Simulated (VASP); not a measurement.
# MgO (P1) in VASP: notebook

Runs on MgO. Level: LDA. Tasks: single point.

Everything below comes from runs of VASP 6.6.1. Logs are shortened: lines on timing, memory, paths and dates and some standing lists are left out, and cuts for length are marked.

## 1. The cell of the first run

The typed cell holds 12 atoms: a = 2.942 Å, b = 2.942 Å, c = 14.420 Å, α = 88.54°, β = 89.27°, γ = 60.00°.

## 2. Single point, LDA

Input file INCAR:

```
SYSTEM = MgO
  ALGO = Normal
  EDIFF = 1E-6
  ENCUT = 600
  GGA = CA
  GGA_COMPAT = .False.
  ISIF = 2
  ISMEAR = 0
  LASPH = .True.
  LCHARG = .True.
  LELF = .True.
  LREAL = .False.
  LVHAR = .True.
  LWAVE = .False.
  NBANDS = 60
  NELM = 120
  PREC = Accurate
  SIGMA = 0.05
```

Input file KPOINTS:

```
k-points
0
Gamma
  9 9 2
  0 0 0
```

Input file POSCAR:

```
MgO
1.0
    2.0806186598     -2.0806186598      0.0000000000
    2.0806186598      0.0000000000     -2.0806186598
    8.5825519716      8.3224746391      8.0623973066
Mg O
6 6
Direct
    1.0000000000     -0.0468750000      0.3750000000
    0.3333333333      0.3072916667      0.2083333333
    0.6666666667      0.5989583333      0.5416666667
    1.0000000000      0.8906250000      0.8750000000
    0.3333333333      0.2447916667      0.7083333333
    0.6666666667      0.6614583333      0.0416666667
    0.6666666667      0.6302083333      0.2916666667
    0.0000000000     -0.0156250000      0.1250000000
    0.3333333333      0.2760416667      0.4583333333
    0.6666666667      0.5677083333      0.7916666667
    1.0000000000      0.9218750000      0.6250000000
    0.3333333333      0.2135416667      0.9583333333
```

Potentials or basis: VASP PAW LDA potentials, release 64 (Mg_sv, O).

Command:

```
cat potpaw_LDA.64/Mg_sv/POTCAR potpaw_LDA.64/O/POTCAR > POTCAR
mpirun -np 1 vasp_std > vasp.out
```

OUTCAR:

```text
SYSTEM = MgO
   EDIFF = 1E-6
   ENCUT = 600
   GGA = CA
   ISIF = 2
   ISMEAR = 0
   LASPH = .True.
   LREAL = .False.
   NELM = 120
   PREC = Accurate

 ion  position               nearest neighbor table
   1  0.000  0.953  0.375-   7 2.08   9 2.08   9 2.08   7 2.08   7 2.08   9 2.08
   2  0.333  0.307  0.208-   8 2.08   8 2.08   8 2.08   7 2.08   7 2.08   7 2.08
   3  0.667  0.599  0.542-  11 2.08  11 2.08  11 2.08   9 2.08   9 2.08   9 2.08
   4  0.000  0.891  0.875-  10 2.08  12 2.08  12 2.08  10 2.08  10 2.08  12 2.08
   5  0.333  0.245  0.708-  11 2.08  11 2.08  11 2.08  10 2.08  10 2.08  10 2.08
   6  0.667  0.661  0.042-  12 1.84   8 2.08   8 2.08   8 2.08  12 2.11
   7  0.667  0.630  0.292-   1 2.08   1 2.08   1 2.08   2 2.08   2 2.08   2 2.08
   8  0.000  0.984  0.125-   6 2.08   2 2.08   6 2.08   2 2.08   6 2.08   2 2.08
   9  0.333  0.276  0.458-   1 2.08   1 2.08   1 2.08   3 2.08   3 2.08   3 2.08
  10  0.667  0.568  0.792-   4 2.08   4 2.08   4 2.08   5 2.08   5 2.08   5 2.08
  11  0.000  0.922  0.625-   3 2.08   5 2.08   5 2.08   3 2.08   3 2.08   5 2.08
  12  0.333  0.214  0.958-   6 1.84   4 2.08   4 2.08   4 2.08   6 2.11

  LATTYP: Found a base centered monoclinic cell.
 ALAT       =     2.9424391268
 B/A-ratio  =     1.7320508076
 C/A-ratio  =     4.9005739459
 COS(beta)  =    -0.0255072164

  Lattice vectors:

 A1 = (  -2.0806186598,   2.0806186598,   0.0000000000)
 A2 = (   0.0000000000,  -2.0806186598,   2.0806186598)
 A3 = (   8.5825519716,   8.3224746391,   8.0623973066)

Analysis of symmetry for initial positions (statically):
=====================================================================
 Subroutine PRICEL returns:
 Original cell was already a primitive cell.

 Routine SETGRP: Setting up the symmetry group for a
 base centered monoclinic supercell.

 Subroutine GETGRP returns: Found  1 space group operations
 (whereof  1 operations were pure point group operations)
 out of a pool of  4 trial point group operations.

The static configuration has the point symmetry C_1 .

Analysis of symmetry for dynamics (positions and initial velocities):
=====================================================================
 Subroutine PRICEL returns:
 Original cell was already a primitive cell.

 Routine SETGRP: Setting up the symmetry group for a
 base centered monoclinic supercell.

 Subroutine GETGRP returns: Found  1 space group operations
 (whereof  1 operations were pure point group operations)
 out of a pool of  4 trial point group operations.

The dynamic configuration has the point symmetry C_1 .

 Subroutine INISYM returns: Found  1 space group operations
 (whereof  1 operations are pure point group operations),
 and found     1 'primitive' translations

----------------------------------------------------------------------------------------

                                     Primitive cell

  volume of cell :     108.0833

  direct lattice vectors                    reciprocal lattice vectors
     2.080618660 -2.080618660  0.000000000     0.160208759 -0.320417518  0.160208759
     2.080618660  0.000000000 -2.080618660     0.155202235  0.155202235 -0.325424042
     8.582551972  8.322474639  8.062397307     0.040052190  0.040052190  0.040052190

  length of vectors
     2.942439127  2.942439127 14.419640522     0.392429712  0.392525508  0.069372428

  position of ions in fractional coordinates (direct lattice)
     1.000000000  0.953125000  0.375000000
     0.333333333  0.307291667  0.208333333
     0.666666667  0.598958333  0.541666667
     1.000000000  0.890625000  0.875000000
     0.333333333  0.244791667  0.708333333
     0.666666667  0.661458333  0.041666667
     0.666666667  0.630208333  0.291666667
     1.000000000  0.984375000  0.125000000
     0.333333333  0.276041667  0.458333333
     0.666666667  0.567708333  0.791666667
     1.000000000  0.921875000  0.625000000
     0.333333333  0.213541667  0.958333333

  ion indices of the primitive-cell ions
   primitive index   ion index
                 1           1
                 2           2
                 3           3
                 4           4
                 5           5
                 6           6
                 7           7
                 8           8
                 9           9
                10          10
                11          11
                12          12

----------------------------------------------------------------------------------------

 KPOINTS: k-points

Automatic generation of k-mesh.
 Grid dimensions read from file:
 generate k-points for:    9    9    2

 Generating k-lattice:

  Cartesian coordinates                     Fractional coordinates (reciprocal lattice)
     0.017800973 -0.035601946  0.017800973     0.111111111  0.000000000  0.000000000
     0.017244693  0.017244693 -0.036158227     0.000000000  0.111111111  0.000000000
     0.020026095  0.020026095  0.020026095     0.000000000  0.000000000  0.500000000

  Length of vectors
     0.043603301  0.043613945  0.034686214

  Shift w.r.t. Gamma in fractional coordinates (k-lattice)
     0.000000000  0.000000000  0.000000000

 Subroutine IBZKPT returns following result:
 ===========================================

 Found     82 irreducible k-points:

 Following reciprocal coordinates:
            Coordinates               Weight
  0.000000  0.000000  0.000000      1.000000
  0.111111  0.000000  0.000000      2.000000
  0.222222  0.000000  0.000000      2.000000
  0.333333  0.000000  0.000000      2.000000
  0.444444  0.000000  0.000000      2.000000
  0.000000  0.111111 -0.000000      2.000000
[... 16 lines left out ...]
  0.333333 -0.222222  0.000000      2.000000
  0.000000  0.333333  0.000000      2.000000
 [... further k-points ...]
   k-points           NKPTS =     82   k-points in BZ     NKDIM =     82   number of bands    NBANDS=     60
   number of dos      NEDOS =    301   number of ions     NIONS =     12
   total plane-waves  NPLWV =  69120
   dimension x,y,z NGX =    24 NGY =   24 NGZ =  120
   dimension x,y,z NGXF=    48 NGYF=   48 NGZF=  240
   ions per type =               6   6
   NGX,Y,Z   is equivalent  to a cutoff of  13.56, 13.56, 13.83 a.u.
   NGXF,Y,Z  is equivalent  to a cutoff of  27.12, 27.12, 27.67 a.u.
 SYSTEM =  MgO
   PREC   = accura    normal or accurate (medium, high low for compatibility)
   ISTART =      0    job   : 0-new  1-cont  2-samecut
   ICHARG =      2    charge: 1-file 2-atom 10-const
   ISPIN  =      1    spin polarized calculation?
   LNONCOLLINEAR =      F non collinear calculations
   LSORBIT =      F    spin-orbit coupling
   LASPH  =      T    aspherical Exc in radial PAW
   ENCUT  =  600.0 eV  44.10 Ry    6.64 a.u.   5.88  5.88 28.80*2*pi/ulx,y,z
   NELM   =    120;   NELMIN=  2; NELMDL= -5     # of ELM steps
   EDIFF  = 0.1E-05   stopping-criterion for ELM
   LREAL  =      F    real-space projection
   EDIFFG = 0.1E-04   stopping-criterion for IOM
   NSW    =      0    number of steps for IOM
   IBRION =     -1    ionic relax: 0-MD 1-quasi-New 2-CG
   NFREE  =      0    steps in history (QN), initial steepest desc. (CG)
   ISIF   =      2    stress and relaxation
   ISYM   =      2    0-nonsym 1-usesym 2-fastsym
   POTIM  = 0.5000    time-step for ionic-motion
   TEBEG  =    0.0;   TEEND  =   0.0 temperature during run
   PSTRESS=    0.0 pullay stress
   NELECT =      96.0000    total number of electrons
   NUPDOWN=      -1.0000    fix difference up-down
   EMIN   =  10.00;   EMAX   =-10.00  energy-range for DOS
   EFERMI =   0.00;   METHOD = LEGACY
   ISMEAR =     0;   SIGMA  =   0.05  broadening in eV -4-tet -1-fermi 0-gaus
   EFERMI_NEDOS =   21; number of points for ismear=-14 and -15
   IALGO  =     38    algorithm
   IMIX   =      4    mixing-type and parameters
     AMIX     =   0.40;   BMIX     =  1.00
     AMIX_MAG =   1.60;   BMIX_MAG =  1.00
  volume/ion in A,a.u.               =       9.01        60.78
  Fermi-wavevector in a.u.,A,eV,Ry     =   1.573665  2.973796 33.693769  2.476422
  Thomas-Fermi vector in A             =   2.674915
   LORBIT       =      0    0 simple, 1 ext, 2 COOP (PROOUT), +10 PAW based schemes
   GGA     = CA    functional components
   LHFCALC =     F    Hartree Fock is set to
   AEXX    =    0.0000 exact exchange contribution
   IVDW    =     0    specifies the selected vdW correction
   LEPSILON=     F    determine dielectric tensor
   LRPA    =     F    only Hartree local field effects (RPA)
 non-spin polarized calculation
 Gauss-broadening in eV      SIGMA  =   0.05
  energy-cutoff  :      600.00
  volume of cell :      108.08
 maximum number of plane-waves:      3631
   NGX = 11   NGY = 11   NGZ = 57

 number of electron      96.0000034 magnetization

 Free energy of the ion-electron system (eV)
  ---------------------------------------------------
  ext. energy  EPLUGINS =         0.00000000
  ---------------------------------------------------
  free energy    TOTEN  =       -79.19156704 eV

  energy without entropy =      -79.19156704  energy(sigma->0) =      -79.19156704

 E-fermi :   3.3223     XC(G=0): -12.1188

 val. band max:        2.9344635496   @ k =   0.0000   0.0000   0.0000
 cond. band min:       7.8612037755   @ k =   0.0000   0.0000   0.0000
 fundamental gap:      4.9267402259
 Fermi energy:         3.3223039542

 k-point     1 :       0.0000    0.0000    0.0000
  band No.  band energies     occupation
      1     -68.3849      2.00000
      2     -68.3679      2.00000
      3     -68.3539      2.00000
      4     -68.3406      2.00000
      5     -68.3337      2.00000
      6     -68.3179      2.00000
[... 1501 lines left out ...]
     59      15.0860      0.00000
     60      15.2691      0.00000

 [... further k-points ...]

------------------------ aborting loop because EDIFF is reached ----------------------------------------

  FORCE on cell =-STRESS in cart. coord.  units (eV):
  Direction    XX          YY          ZZ          XY          YZ          ZX
  --------------------------------------------------------------------------------------
  -------------------------------------------------------------------------------------
  Total       -0.5888640      0.2271945      3.2928957     -0.8038924      1.1881481      0.5064529
  in kB       -8.7290474      3.3678270     48.8123639    -11.9165296     17.6125589      7.5074239
  external PRESSURE =      14.4837145 kB  Pullay stress =       0.0000000 kB

 VOLUME and BASIS-vectors are now :
 -----------------------------------------------------------------------------
  energy-cutoff  :      600.00
  volume of cell :      108.08
      direct lattice vectors                 reciprocal lattice vectors
     2.080618660 -2.080618660  0.000000000     0.160208759 -0.320417518  0.160208759
     2.080618660  0.000000000 -2.080618660     0.155202235  0.155202235 -0.325424042
     8.582551972  8.322474639  8.062397307     0.040052190  0.040052190  0.040052190

 POSITION                                       TOTAL-FORCE (eV/Angst)
 -----------------------------------------------------------------------------------
      5.20155      3.12093      1.04031         0.005455      0.006675      0.007762
      3.12093      1.04031      1.04031         0.007665      0.012846      0.017589
      7.28217      3.12093      3.12093         0.005820      0.006683      0.007785
      9.36278      7.28217      5.20155         0.061046     -0.075386     -0.101381
      7.28217      5.20155      5.20155         0.005840      0.006587      0.007346
      3.12093     -1.04031     -1.04031        -0.113179      0.014851      1.892581
      5.20155      1.04031      1.04031        -0.010718     -0.005680     -0.003151
      3.12093      1.04031     -1.04031        -0.133415      0.065497      0.141783
      5.20155      3.12093      3.12093        -0.006010     -0.006680     -0.007375
      9.36278      5.20155      5.20155         0.003439     -0.006324     -0.015028
      7.28217      5.20155      3.12093        -0.005576     -0.006741     -0.007843
      9.36278      7.28217      7.28217         0.179632     -0.012328     -1.940068
 -----------------------------------------------------------------------------------
    total drift:                               -0.008791      0.001284      0.010585

  FREE ENERGIE OF THE ION-ELECTRON SYSTEM (eV)
  ---------------------------------------------------
  free  energy   TOTEN  =       -79.1915670429 eV

  energy  without entropy=      -79.1915670429  energy(sigma->0) =      -79.19156704
```

It took 5.8 min on 1 thread of Intel Xeon Platinum 8488C (Sapphire Rapids), shared host; peak memory 0.51 GiB.

What came out:

- Free energy: -79.1916 eV
- Pressure: 1.4 GPa
- Largest force: 1.948 eV/Å
- Band gap on the k mesh: 4.93 eV

Forces in eV/Å, atoms in the order of the input:
```
Mg   0.005  0.007  0.008
Mg   0.008  0.013  0.018
Mg   0.006  0.007  0.008
Mg   0.061 -0.075 -0.101
Mg   0.006  0.007  0.007
Mg  -0.113  0.015  1.893
O   -0.011 -0.006 -0.003
O   -0.133  0.065  0.142
O   -0.006 -0.007 -0.007
O    0.003 -0.006 -0.015
O   -0.006 -0.007 -0.008
O    0.180 -0.012 -1.940
```

Caveat: the cutoff is under 1.25 times the usual one of these potentials, so pressure, stress and relaxed cells hold a basis-set (Pulay) error; an odd mesh through Γ misses points on the zone boundary, where band edges can lie; forces of over 1 eV/Å act on the atoms, so gaps and moduli don't describe the material at rest.

(Part 1 of 2 ends here.)

A closer look at the VASP input:

A setting needs another look in one of the VASP runs behind these results (MgO, LDA, 9×9×2 mesh, Mg_sv). ENCUT = 600 eV leaves little margin over the default cutoff (ENMAX) of the Mg_sv potential. An incomplete basis shows most in the stress, where it acts as a false pressure (Pulay stress), and so also in a relaxed cell. The usual choice for stresses is about 1.3 times the largest ENMAX.

So the calculation was run again with this line in the INCAR, all else as before:

```
ENCUT = 650
```

|  | first run | second run |
| --- | --- | --- |
| pressure (GPa) | 1.45 | 1.06 |
| gap on the k mesh (eV) | 4.93 | 4.92 |
| largest force on an atom (eV/Å) | 1.948 | 1.950 |

With the change the pressure falls by 0.39 GPa. As far as this setting goes, the second run's values are the better ones. The other settings and the input cell are as before, and weren't tested.

Both runs used VASP 6.6.1, the later one in a build with local bug fixes that don't change this comparison. The second took 6.4 min on one core of an Intel Xeon 6975P-C, on a shared host.
